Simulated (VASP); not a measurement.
Runs of VASP 6.6.1 on TaSi5. The structure is that of space group P-6m2 (No. 187), or close to it. The cells are those of the table. 

```csv
task,potentials or basis,cell,k mesh,cutoff (eV),second run,gap on the mesh (eV),pressure (GPa),relaxed volume (Å³/atom),largest force (eV/Å)
relaxation of cell and atoms,"VASP PAW PBE potentials, release 64 (Ta_sv_GW, Si)","relaxed from a = 2.781, b = 2.781, c = 13.910 Å, angles 90.0, 90.0, 120.0°, 6 atoms",6 × 6 × 2,500,valence_matched,none,0.1,16.57,0.03
single point,"VASP PAW PBE potentials, release 64 (Ta_pv, Si)","a = 2.781, b = 2.781, c = 13.910 Å, angles 90.0, 90.0, 120.0°, 6 atoms",6 × 6 × 1,520,-,none,-0.1,-,0.03
relaxation of cell and atoms,"VASP PAW PBE potentials, release 64 (Ta_pv, Si)","relaxed from a = 2.984, b = 2.984, c = 15.079 Å, angles 90.0, 90.0, 120.0°, 6 atoms",6 × 6 × 1,600,-,-,0.1,15.50,0.02
relaxation of cell and atoms,"VASP PAW PBE potentials, release 64 (Ta_pv, Si)","relaxed from a = 2.781, b = 2.781, c = 13.910 Å, angles 90.0, 90.0, 120.0°, 6 atoms",6 × 6 × 2,600,-,none,0.0,(a),0.04
single point,"VASP PAW PBE potentials, release 64 (Ta_pv, Si)","a = 2.941, b = 2.941, c = 12.283 Å, angles 90.0, 90.0, 120.0°, 6 atoms",6 × 6 × 2,520,-,none,0.0,-,-
```

Alike in all rows: level PBE; no spin polarisation; smearing gaussian 0.1 eV.

**Question.** Fill in the values left out.

**Answer.** (a) 16.66.

Caveats: all runs use coarse meshes; spin-orbit coupling is left out, which moves the levels of the heavy elements; the volume moved by over 15 % at a fixed basis, so the end points are rough (some runs); the bands computed are all filled at some k points, so no gap is given (some runs).

A k mesh can miss the band edges, and the runs leave out spin-orbit coupling on Ta.

A gap of «none» marks levels without a gap at the run's occupations.

The runs don't all hold the same shells in valence.

Wall time of the runs with 6 atoms in the input: PBE single point (2 runs), 12 to 17 s each; PBE cell relaxation (3 runs), 81 s to 8.6 min each. They ran on one MPI rank of Intel Xeon 6975P-C (Granite Rapids) or Intel Xeon Platinum 8559C (Emerald Rapids). Launch command: `mpirun -np 1 vasp_std > vasp.out`. This isn't a like-for-like benchmark. The hosts were shared with other jobs, which can slow a run.

A second look at the settings:

The output of one of the VASP runs behind these results (TaSi5, PBE, 6×6×1 mesh) holds a warning:

```
Your highest band is occupied at some k-points! Unless you are
performing a calculation for an insulator or semiconductor, without
unoccupied bands, you have included TOO FEW BANDS!! Please increase
the parameter NBANDS in file INCAR to ensure that the highest band
is unoccupied at all k-points. It is always recommended to include
a few unoccupied bands to accelerate the convergence of
molecular-dynamics runs (even for insulators or semiconductors),
since the presence of unoccupied bands improves wavefunction
prediction and helps to suppress 'band-crossings'.
```

With 19 bands the highest one wasn't always empty. A run without an empty band can't tell whether further states should be occupied, and if they should, its results are off.

The run was repeated with this line in the INCAR, all else as before:

```
NBANDS = 27
```

The warning no longer appears.

|  | first run | second run |
| --- | --- | --- |
| relaxed volume per atom (Å³) | 15.50 | 15.52 |

Here the values hardly move, which could only be known by checking.

Both runs used VASP 6.6.1, the later one in a build with local bug fixes. The second took 162 s on one core of an Intel Xeon 6975P-C, on a shared host.
